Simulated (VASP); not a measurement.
# Calculated records

## 1 units of PbZrO3 (001), ZrO2 faces on Al(100) in VASP

The cell holds 16 atoms: 8 Al, 2 Zr, 5 O and 1 Pb. Cell: a = 4.160 Å, b = 4.160 Å, c = 31.214 Å, α = 90.0°, β = 90.0°, γ = 90.0°. Vacuum lies along c.

```
method                                           : PBEsol with D3(BJ); plane waves and PAW (Al, Zr_sv, O, Pb) (and 1 further level or step)
program                                          : VASP 6.6.1
settings of one run                              : PAW datasets (Al, Zr_sv, O, Pb), PAW release PBE 64, 8×8×1 k-mesh, ENCUT 400 eV, ISMEAR -1, SIGMA 0.1 eV
notes                                            : Values taken over the cell’s volume include its vacuum. Spin-orbit coupling is left out, which matters for the heavy elements here. The cell in the plane was kept as given and was not relaxed here.
work function of the clean slab                  : 3.41 eV
polarisability per area of the slab or monolayer : 1.17 Å
```

The work function is 3.41 eV at the upper face and 4.43 eV at the lower. The atom that ends on top (O) moved inwards by 0.30 Å, counted from the mean of all atoms.

Wall times in the study that this comes from, which may hold more runs than are used here (VASP, PBEsol+D3(BJ), Zr2Al8PbO5, 16 atoms, k-mesh 8×8×1, cutoff 400 eV), all on 4 MPI ranks of Intel Xeon Platinum 8488C (Sapphire Rapids), shared host:

| run | runs | wall time |
| --- | --- | --- |
| relaxation of atoms | 1 | 5.3 min |
| SCF and DOS | 1 | 4.2 min |
| SCF | 3 | 3.1 to 4.2 min each |

Unfinished runs aren't counted, among them the first leg of a relaxation that had to be continued: 29 min for Zr2Al8PbO5.

[Lines on the potential files, build, host, timing and source positions are cut from VASP's logs without a mark.]

[Logs are printed without paths, hosts, clocks, repeated set-up lines and the standing remarks that a program may print on its own settings, such as how far it seeks lower states.]

[Hosts, paths, dates, database ids (printed as entryN), source tags and the programs' standing remarks are cut or masked in the printed files.]

[Runs that stopped without an error message from VASP are left out.]

[In band tables of VASP the shares of atoms and orbitals are scaled to a sum of 1 inside the atoms' spheres.]
